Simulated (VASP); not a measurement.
# MgZrH4 (R3m) in VASP: a series of runs

The runs below take MgZrH4 through single point, relaxation of cell and atoms, with PBE.

All numbers are computed with VASP 6.6.1; they aren't measurements. Logs are shortened: lines on timing, memory, paths and dates and some standing lists are left out, and cuts for length are marked.

**1. The cell of the first run**

The structure is trigonal, space group R3m (No. 160). Conventional cell: a = 3.544 Å, b = 3.544 Å, c = 16.004 Å, α = 90.00°, β = 90.00°, γ = 120.00°. Mg (site symmetry 3m) has 9 H at 2.43 to 2.65 Å and 1 Zr at 2.77 Å within 3.2 Å. Zr (site symmetry 3m) has 9 H at 2.09 to 2.23 Å and 1 Mg at 2.77 Å within 2.8 Å. H (site symmetry m) has 5 H at 1.76 to 2.24 Å and 2 Zr at 2.09 Å within 2.3 Å. Within 2.9 Å of H (site symmetry 3m) lie 3 Zr at 2.23 Å and 3 H at 2.24 Å and 3 Mg at 2.65 Å.

**2. Single point, PBE**

The input, INCAR:

```
PREC = Accurate
ENCUT = 520
EDIFF = 1E-6
ISMEAR = 0
SIGMA = 0.15
LREAL = F
LASPH = T
NELM = 100
ALGO = Normal
ISIF = 2
LWAVE = F
LCHARG = T
GGA = PE
LELF = T
LVHAR = T
NBANDS = 18
```

The input, KPOINTS:

```
Automatic mesh
0
Gamma
  4 4 4
```

The input, POSCAR:

```
MgZrH4
1.0
    1.7717918913      1.0229445272      5.3345763345
   -1.7717918913      1.0229445272      5.3345763345
    0.0000000000     -2.0458890490      5.3345763355
Mg Zr H
1 1 4
Direct
    0.6796955967      0.6796955967      0.6796955967
    0.8526652900      0.8526652900      0.8526652900
    0.2840848729      0.7817557776      0.2840848729
    0.2840848729      0.2840848729      0.7817557776
    0.7817557776      0.2840848729      0.2840848729
    0.2409898499      0.2409898499      0.2409898499
```

Potentials or basis: VASP PAW PBE potentials, release 64 (Mg, Zr_sv, H).

Started as:

```sh
> cat potpaw_PBE.64/Mg/POTCAR potpaw_PBE.64/Zr_sv/POTCAR potpaw_PBE.64/H/POTCAR > POTCAR
> mpirun -np 1 vasp_std > vasp.out
```

OUTCAR:

```text
PREC = Accurate
   ENCUT = 520
   EDIFF = 1E-6
   ISMEAR = 0
   LREAL = F
   LASPH = T
   NELM = 100
   ISIF = 2
   GGA = PE

 ion  position               nearest neighbor table
   1  0.680  0.680  0.680-   2 2.77   2 3.28   2 3.28   2 3.28
   2  0.853  0.853  0.853-   4 2.09   4 2.09   3 2.09   5 2.09   3 2.09   5 2.09   6 2.23   6 2.23
                             6 2.23   1 2.77   1 3.28   1 3.28   1 3.28
   3  0.284  0.782  0.284-   2 2.09   2 2.09
   4  0.284  0.284  0.782-   2 2.09   2 2.09
   5  0.782  0.284  0.284-   2 2.09   2 2.09
   6  0.241  0.241  0.241-   2 2.23   2 2.23   2 2.23

  LATTYP: Found a trigonal (rhomboedric) cell.
 ALAT       =     5.7134373787
 COS(alpha) =     0.8076640478

  Lattice vectors:

 A1 = (   1.7717918913,   1.0229445272,   5.3345763345)
 A2 = (  -1.7717918913,   1.0229445272,   5.3345763345)
 A3 = (   0.0000000000,  -2.0458890490,   5.3345763355)

Analysis of symmetry for initial positions (statically):
=====================================================================
 Subroutine PRICEL returns:
 Original cell was already a primitive cell.

 Routine SETGRP: Setting up the symmetry group for a
 trigonal (rhombohedral) supercell.

 Subroutine GETGRP returns: Found  6 space group operations
 (whereof  6 operations were pure point group operations)
 out of a pool of 12 trial point group operations.

The static configuration has the point symmetry C_3v.

Analysis of symmetry for dynamics (positions and initial velocities):
=====================================================================
 Subroutine PRICEL returns:
 Original cell was already a primitive cell.

 Routine SETGRP: Setting up the symmetry group for a
 trigonal (rhombohedral) supercell.

 Subroutine GETGRP returns: Found  6 space group operations
 (whereof  6 operations were pure point group operations)
 out of a pool of 12 trial point group operations.

The dynamic configuration has the point symmetry C_3v.

 Subroutine INISYM returns: Found  6 space group operations
 (whereof  6 operations are pure point group operations),
 and found     1 'primitive' translations

----------------------------------------------------------------------------------------

                                     Primitive cell

  volume of cell :      58.0118

  direct lattice vectors                    reciprocal lattice vectors
     1.771791891  1.022944527  5.334576335     0.282200185  0.162928353  0.062485437
    -1.771791891  1.022944527  5.334576335    -0.282200185  0.162928353  0.062485437
     0.000000000 -2.045889049  5.334576336     0.000000000 -0.325856706  0.062485437

  length of vectors
     5.713437379  5.713437379  5.713437379     0.331793645  0.331793645  0.331793645

  position of ions in fractional coordinates (direct lattice)
     0.679695597  0.679695597  0.679695597
     0.852665290  0.852665290  0.852665290
     0.284084873  0.781755778  0.284084873
     0.284084873  0.284084873  0.781755778
     0.781755778  0.284084873  0.284084873
     0.240989850  0.240989850  0.240989850

  ion indices of the primitive-cell ions
   primitive index   ion index
                 1           1
                 2           2
                 3           3
                 4           4
                 5           5
                 6           6

----------------------------------------------------------------------------------------

 KPOINTS: Automatic mesh

Automatic generation of k-mesh.
 Grid dimensions read from file:
 generate k-points for:    4    4    4

 Generating k-lattice:

  Cartesian coordinates                     Fractional coordinates (reciprocal lattice)
     0.070550046  0.040732088  0.015621359     0.250000000  0.000000000  0.000000000
    -0.070550046  0.040732088  0.015621359     0.000000000  0.250000000  0.000000000
     0.000000000 -0.081464176  0.015621359    -0.000000000 -0.000000000  0.250000000

  Length of vectors
     0.082948411  0.082948411  0.082948411

  Shift w.r.t. Gamma in fractional coordinates (k-lattice)
     0.000000000  0.000000000  0.000000000

 Subroutine IBZKPT returns following result:
 ===========================================

 Found     13 irreducible k-points:

 Following reciprocal coordinates:
            Coordinates               Weight
  0.000000  0.000000  0.000000      1.000000
  0.250000  0.000000  0.000000      6.000000
  0.500000  0.000000  0.000000      3.000000
  0.250000  0.250000  0.000000      6.000000
  0.500000  0.250000  0.000000     12.000000
 -0.250000  0.250000  0.000000      6.000000
  0.500000  0.500000  0.000000      3.000000
  0.250000  0.250000  0.250000      2.000000
  0.500000  0.250000  0.250000      6.000000
 -0.250000  0.250000  0.250000      6.000000
  0.500000  0.500000  0.250000      6.000000
 -0.250000  0.500000  0.250000      6.000000
  0.500000  0.500000  0.500000      1.000000
   k-points           NKPTS =     13   k-points in BZ     NKDIM =     13   number of bands    NBANDS=     18
   number of dos      NEDOS =    301   number of ions     NIONS =      6
   total plane-waves  NPLWV =  74088
   dimension x,y,z NGX =    42 NGY =   42 NGZ =   42
   dimension x,y,z NGXF=    84 NGYF=   84 NGZF=   84
   ions per type =               1   1   4
   NGX,Y,Z   is equivalent  to a cutoff of  12.22, 12.22, 12.22 a.u.
   NGXF,Y,Z  is equivalent  to a cutoff of  24.44, 24.44, 24.44 a.u.
 SYSTEM =  unknown system
   PREC   = accura    normal or accurate (medium, high low for compatibility)
   ISTART =      0    job   : 0-new  1-cont  2-samecut
   ICHARG =      2    charge: 1-file 2-atom 10-const
   ISPIN  =      1    spin polarized calculation?
   LNONCOLLINEAR =      F non collinear calculations
   LSORBIT =      F    spin-orbit coupling
   LASPH  =      T    aspherical Exc in radial PAW
   ENCUT  =  520.0 eV  38.22 Ry    6.18 a.u.  10.62 10.62 10.62*2*pi/ulx,y,z
   NELM   =    100;   NELMIN=  2; NELMDL= -5     # of ELM steps
   EDIFF  = 0.1E-05   stopping-criterion for ELM
   LREAL  =      F    real-space projection
   EDIFFG = 0.1E-04   stopping-criterion for IOM
   NSW    =      0    number of steps for IOM
   IBRION =     -1    ionic relax: 0-MD 1-quasi-New 2-CG
   NFREE  =      0    steps in history (QN), initial steepest desc. (CG)
   ISIF   =      2    stress and relaxation
   ISYM   =      2    0-nonsym 1-usesym 2-fastsym
   POTIM  = 0.5000    time-step for ionic-motion
   TEBEG  =    0.0;   TEEND  =   0.0 temperature during run
   PSTRESS=    0.0 pullay stress
   NELECT =      18.0000    total number of electrons
   NUPDOWN=      -1.0000    fix difference up-down
   EMIN   =  10.00;   EMAX   =-10.00  energy-range for DOS
   EFERMI =   0.00;   METHOD = LEGACY
   ISMEAR =     0;   SIGMA  =   0.15  broadening in eV -4-tet -1-fermi 0-gaus
   EFERMI_NEDOS =   21; number of points for ismear=-14 and -15
   IALGO  =     38    algorithm
   IMIX   =      4    mixing-type and parameters
     AMIX     =   0.40;   BMIX     =  1.00
     AMIX_MAG =   1.60;   BMIX_MAG =  1.00
  volume/ion in A,a.u.               =       9.67        65.25
  Fermi-wavevector in a.u.,A,eV,Ry     =   1.108308  2.094398 16.712661  1.228346
  Thomas-Fermi vector in A             =   2.244833
   LORBIT       =      0    0 simple, 1 ext, 2 COOP (PROOUT), +10 PAW based schemes
   GGA     = PE    functional components
   LHFCALC =     F    Hartree Fock is set to
   AEXX    =    0.0000 exact exchange contribution
   IVDW    =     0    specifies the selected vdW correction
   LEPSILON=     F    determine dielectric tensor
   LRPA    =     F    only Hartree local field effects (RPA)
 non-spin polarized calculation
 Gauss-broadening in eV      SIGMA  =   0.15
  energy-cutoff  :      520.00
  volume of cell :       58.01
 maximum number of plane-waves:      1591
   NGX = 21   NGY = 21   NGZ = 21

 number of electron      17.9999999 magnetization

 Free energy of the ion-electron system (eV)
  ---------------------------------------------------
  ext. energy  EPLUGINS =         0.00000000
  ---------------------------------------------------
  free energy    TOTEN  =       -22.59733335 eV

  energy without entropy =      -22.58120953  energy(sigma->0) =      -22.58927144

 E-fermi :   4.7139     XC(G=0):  -9.9178

 val. band max:        4.6953592349   @ k =  -0.2500   0.2500   0.0000
 cond. band min:       4.8409593569   @ k =  -0.2500   0.2500   0.2500
 fundamental gap:      0.1456001220
 Fermi energy:         4.7138918233

 k-point     1 :       0.0000    0.0000    0.0000
  band No.  band energies     occupation
      1     -43.5791      2.00000
      2     -21.7966      2.00000
      3     -21.4651      2.00000
      4     -21.4651      2.00000
      5      -4.4601      2.00000
      6       0.0337      2.00000
[... 10 lines left out ...]
     17      14.8141      0.00000
     18      14.9742      0.00000

 k-point     2 :       0.2500    0.0000    0.0000
  band No.  band energies     occupation
      1     -43.5639      2.00000
      2     -21.7638      2.00000
      3     -21.6442      2.00000
      4     -21.5066      2.00000
      5      -3.4105      2.00000
      6      -0.1373      2.00000
[... 10 lines left out ...]
     17      13.5201      0.00000
     18      13.6938      0.00000

 k-point     3 :       0.5000    0.0000    0.0000
  band No.  band energies     occupation
      1     -43.5487      2.00000
      2     -21.8187      2.00000
      3     -21.7287      2.00000
      4     -21.5476      2.00000
      5      -1.3982      2.00000
      6      -0.7555      2.00000
[... 181 lines left out ...]
 k-point    12 :      -0.2500    0.5000    0.2500
  band No.  band energies     occupation
      1     -43.5487      2.00000
      2     -21.7538      2.00000
      3     -21.7286      2.00000
      4     -21.6165      2.00000
      5      -1.5719      2.00000
      6      -0.4231      2.00000
[... 10 lines left out ...]
     17      12.8178      0.00000
     18      13.8086      0.00000

 k-point    13 :       0.5000    0.5000    0.5000
  band No.  band energies     occupation
      1     -43.5790      2.00000
      2     -21.8003      2.00000
      3     -21.4651      2.00000
      4     -21.4651      2.00000
      5      -3.9680      2.00000
      6      -1.5814      2.00000
[... 10 lines left out ...]
     17      13.9808      0.00000
     18      14.2648      0.00000

------------------------ aborting loop because EDIFF is reached ----------------------------------------

  FORCE on cell =-STRESS in cart. coord.  units (eV):
  Direction    XX          YY          ZZ          XY          YZ          ZX
  --------------------------------------------------------------------------------------
  -------------------------------------------------------------------------------------
  Total       -0.0179364     -0.0179364      0.0718903     -0.0000000      0.0000000      0.0000000
  in kB       -0.4953703     -0.4953703      1.9854763     -0.0000000      0.0000000      0.0000000
  external PRESSURE =       0.3315786 kB  Pullay stress =       0.0000000 kB

 VOLUME and BASIS-vectors are now :
 -----------------------------------------------------------------------------
  energy-cutoff  :      520.00
  volume of cell :       58.01
      direct lattice vectors                 reciprocal lattice vectors
     1.771791891  1.022944527  5.334576335     0.282200185  0.162928353  0.062485437
    -1.771791891  1.022944527  5.334576335    -0.282200185  0.162928353  0.062485437
     0.000000000 -2.045889049  5.334576336     0.000000000 -0.325856706  0.062485437

 POSITION                                       TOTAL-FORCE (eV/Angst)
 -----------------------------------------------------------------------------------
      0.00000      0.00000     10.87766         0.000000      0.000000      0.018033
      0.00000      0.00000     13.64582         0.000000     -0.000000     -0.008382
     -0.88177      0.50909      7.20128         0.009446     -0.005454     -0.010350
      0.00000     -1.01818      7.20128         0.000000      0.010908     -0.010350
      0.88177      0.50909      7.20128        -0.009446     -0.005454     -0.010350
      0.00000      0.00000      3.85674         0.000000      0.000000      0.021400
 -----------------------------------------------------------------------------------
    total drift:                                0.000000      0.000000     -0.000617

  FREE ENERGIE OF THE ION-ELECTRON SYSTEM (eV)
  ---------------------------------------------------
  free  energy   TOTEN  =       -22.5973333538 eV

  energy  without entropy=      -22.5812095277  energy(sigma->0) =      -22.58927144
```

It took 24 s on 1 thread of Intel Xeon 6975P-C (Granite Rapids), shared host; peak memory 0.25 GiB.

What came out:

```yaml
Free_energy: -22.5973 eV
Pressure: 0.0 GPa
Largest_force: 0.021 eV/Å
Band_gap_on_the_k_mesh: zero (band 9 reaches 4.70 eV, above the bottom of band 10 at 4.68 eV)
```

Forces on the atoms (eV/Å):
```
Mg   0.000  0.000  0.018
Zr   0.000  0.000 -0.008
H    0.009 -0.005 -0.010
H    0.000  0.011 -0.010
H   -0.009 -0.005 -0.010
H    0.000  0.000  0.021
```

Stress tensor (GPa, compression positive):
```
-0.05  0.00  0.00
 0.00 -0.05  0.00
 0.00  0.00  0.20
```

Levels at points of the mesh, in eV from the Fermi level:
```csv
k point,band 5,band 6,band 7,band 8,band 9,band 10,band 11,band 12,band 13,band 14
"(0.00, 0.00, 0.00)",-9.17,-4.68,-2.73,-0.82,-0.82,2.31,2.31,3.81,5.11,5.43
"(0.50, 0.00, 0.00)",-6.11,-5.47,-4.19,-0.56,-0.44,0.28,2.56,4.03,4.19,4.66
"(0.50, 0.50, 0.00)",-6.15,-5.63,-3.47,-1.41,-0.27,-0.04,3.44,3.58,4.15,4.82
"(0.50, 0.50, 0.50)",-8.68,-6.30,-0.85,-0.85,-0.39,1.57,2.38,2.38,5.69,5.69
```

Caveat: the k points lie up to 0.52 Å⁻¹ apart.

[end of part 1 of 2]

The «fundamental gap» in VASP's log is the distance between the sampled levels on either side of the Fermi energy, which even a metal has on a finite mesh.
